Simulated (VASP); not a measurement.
Input of a VASP 6.6.1 run:

INCAR

```
SYSTEM = MgO2
  ALGO = Normal
  EDIFF = 1E-6
  ENCUT = 600
  GGA = PS
  GGA_COMPAT = .FALSE.
  ISIF = 2
  ISMEAR = 0
  LASPH = .TRUE.
  LCHARG = .TRUE.
  LELF = .TRUE.
  LREAL = .FALSE.
  LVHAR = .TRUE.
  LWAVE = .FALSE.
  NBANDS = 56
  NELM = 120
  PREC = Accurate
  SIGMA = 0.01
```

File KPOINTS:

```
k-points
0
G
  6 6 6
  0 0 0
```

POSCAR

```
MgO2
1.0
    4.8408307549      0.0000000000      0.0000000000
    0.0000000000      4.8408307549      0.0000000000
    0.0000000000      0.0000000000      4.8408307549
Mg O
4 8
Direct
    0.0000000000      0.5000000000      0.5000000000
    0.5000000000      0.5000000000      0.0000000000
    0.5000000000      0.0000000000      0.5000000000
    0.0000000000      0.0000000000      0.0000000000
    0.4116319357      0.0883680643      0.9116319357
    0.0883680643      0.9116319357      0.4116319357
    0.9116319357      0.4116319357      0.0883680643
    0.5883680643      0.5883680643      0.5883680643
    0.4116319357      0.4116319357      0.4116319357
    0.0883680643      0.5883680643      0.9116319357
    0.9116319357      0.0883680643      0.5883680643
    0.5883680643      0.9116319357      0.0883680643
```

Potentials or basis: VASP PAW PBE potentials, release 64 (Mg_sv, O).

The run is started by

```bash
$ cat potpaw_PBE.64/Mg_sv/POTCAR potpaw_PBE.64/O/POTCAR > POTCAR
$ mpirun -np 1 vasp_std > vasp.out
```

Problem. Estimate the largest force.

Solution. 0.155 eV/Å.

Problem. Estimate the band gap on the k mesh.

Solution. 3.95 eV (least direct gap 4.07 eV).

Forces in eV/Å, atoms in the order of the input:
```
Mg   0.000  0.000  0.000
Mg   0.000  0.000  0.000
Mg   0.000  0.000  0.000
Mg   0.000  0.000  0.000
O   -0.089  0.089 -0.089
O    0.089 -0.089 -0.089
O   -0.089 -0.089  0.089
O    0.089  0.089  0.089
O   -0.089 -0.089 -0.089
O    0.089  0.089 -0.089
O   -0.089  0.089  0.089
O    0.089 -0.089  0.089
```

Caveat: the PAW data sets were made with another functional, which shifts forces and pressure a little. A k mesh can miss the band edges.

Follow-up:

There is a fault in the input of the VASP run above. ENCUT = 600 eV leaves little margin over the default cutoff (ENMAX) of the Mg_sv potential. An incomplete basis shows most in the stress, where it acts as a false pressure (Pulay stress), and so also in a relaxed cell. The usual choice for stresses is about 1.3 times the largest ENMAX.

So the calculation was run again with this line in the INCAR, and nothing else changed:

```
ENCUT = 650
```

|  | first run | second run |
| --- | --- | --- |
| pressure (GPa) | 0.17 | -0.11 |
| gap on the k mesh (eV) | 3.95 | 3.95 |
| largest force on an atom (eV/Å) | 0.155 | 0.146 |

With the change the pressure falls by 0.28 GPa. As far as this setting goes, the second run's values are the better ones. The other settings and the input cell are as before, and weren't tested.

Both runs used VASP 6.6.1, the later one in a build with local bug fixes that don't change this comparison. The second took 124 s on one core of an Intel Xeon 6975P-C, on a shared host.
